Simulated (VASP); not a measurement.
A run of VASP 6.6.1 is set up as follows.

The input INCAR:

```
PREC     = Accurate       # precision mode
ENCUT    = 600            # plane-wave cutoff, eV
EDIFF    = 1E-6           # SCF threshold, eV
ISMEAR   = 0              # smearing method
SIGMA    = 0.1            # smearing width, eV
LREAL    = False          # projectors in reciprocal space
LASPH    = True           # aspherical terms in the spheres
NELM     = 120            # most SCF steps
ALGO     = Normal         # electronic algorithm
ISIF     = 2              # what is computed and relaxed
LWAVE    = False          # write WAVECAR
LCHARG   = False          # write CHGCAR
GGA      = PE             # functional
NBANDS   = 25             # bands
GGA_COMPAT= False
```

File KPOINTS:

```
regular mesh
0
Gamma
  6 6 4
```

The input POSCAR:

```
MgCdO
1.0
    3.1721165802      0.0000000000      0.0000000000
    0.0000000000      3.1721165802      0.0000000000
    0.0000000000      0.0000000000      6.7039446044
Mg Cd O
1 1 1
Direct
    0.0000000000      0.0000000000      0.5000000000
    0.0000000000      0.0000000000      0.0000000000
    0.5000000000      0.5000000000      0.0000000000
```

Potentials or basis: VASP PAW PBE potentials, release 64 (Mg_sv, Cd_sv_GW, O).

Launch:

```bash
$ cat potpaw_PBE.64/Mg_sv/POTCAR potpaw_PBE.64/Cd_sv_GW/POTCAR potpaw_PBE.64/O/POTCAR > POTCAR
$ mpirun -np 1 vasp_std > vasp.out
```

**Question.** What does it give for the band gap on the k mesh?

**Answer.** Zero (band 18 reaches 4.10 eV, above the bottom of band 19 at 0.53 eV).

**Question.** Predict the pressure.

**Answer.** -0.3 GPa.

Stress tensor (GPa, compression positive):
```
-0.41  0.00  0.00
 0.00 -0.41  0.00
 0.00  0.00 -0.14
```

Caveat: the cutoff is under 1.25 times the usual one of these potentials, so pressure, stress and relaxed cells hold a basis-set (Pulay) error.

Refining the calculation:

A setting needs another look in the VASP run above. ENCUT = 600 eV leaves little margin over the default cutoff (ENMAX) of the Mg_sv potential. An incomplete basis shows most in the stress, where it acts as a false pressure (Pulay stress), and so also in a relaxed cell. The usual choice for stresses is about 1.3 times the largest ENMAX.

The run was repeated with this line in the INCAR, all else as before:

```
ENCUT = 650
```

|  | first run | second run |
| --- | --- | --- |
| pressure (GPa) | -0.32 | -0.25 |

Here the changes are small in absolute terms, which could only be known by checking.

Both runs used VASP 6.6.1, the later one in a build with local bug fixes that don't change this comparison. The second took 37 s on one core of an Intel Xeon 6975P-C, on a shared host.
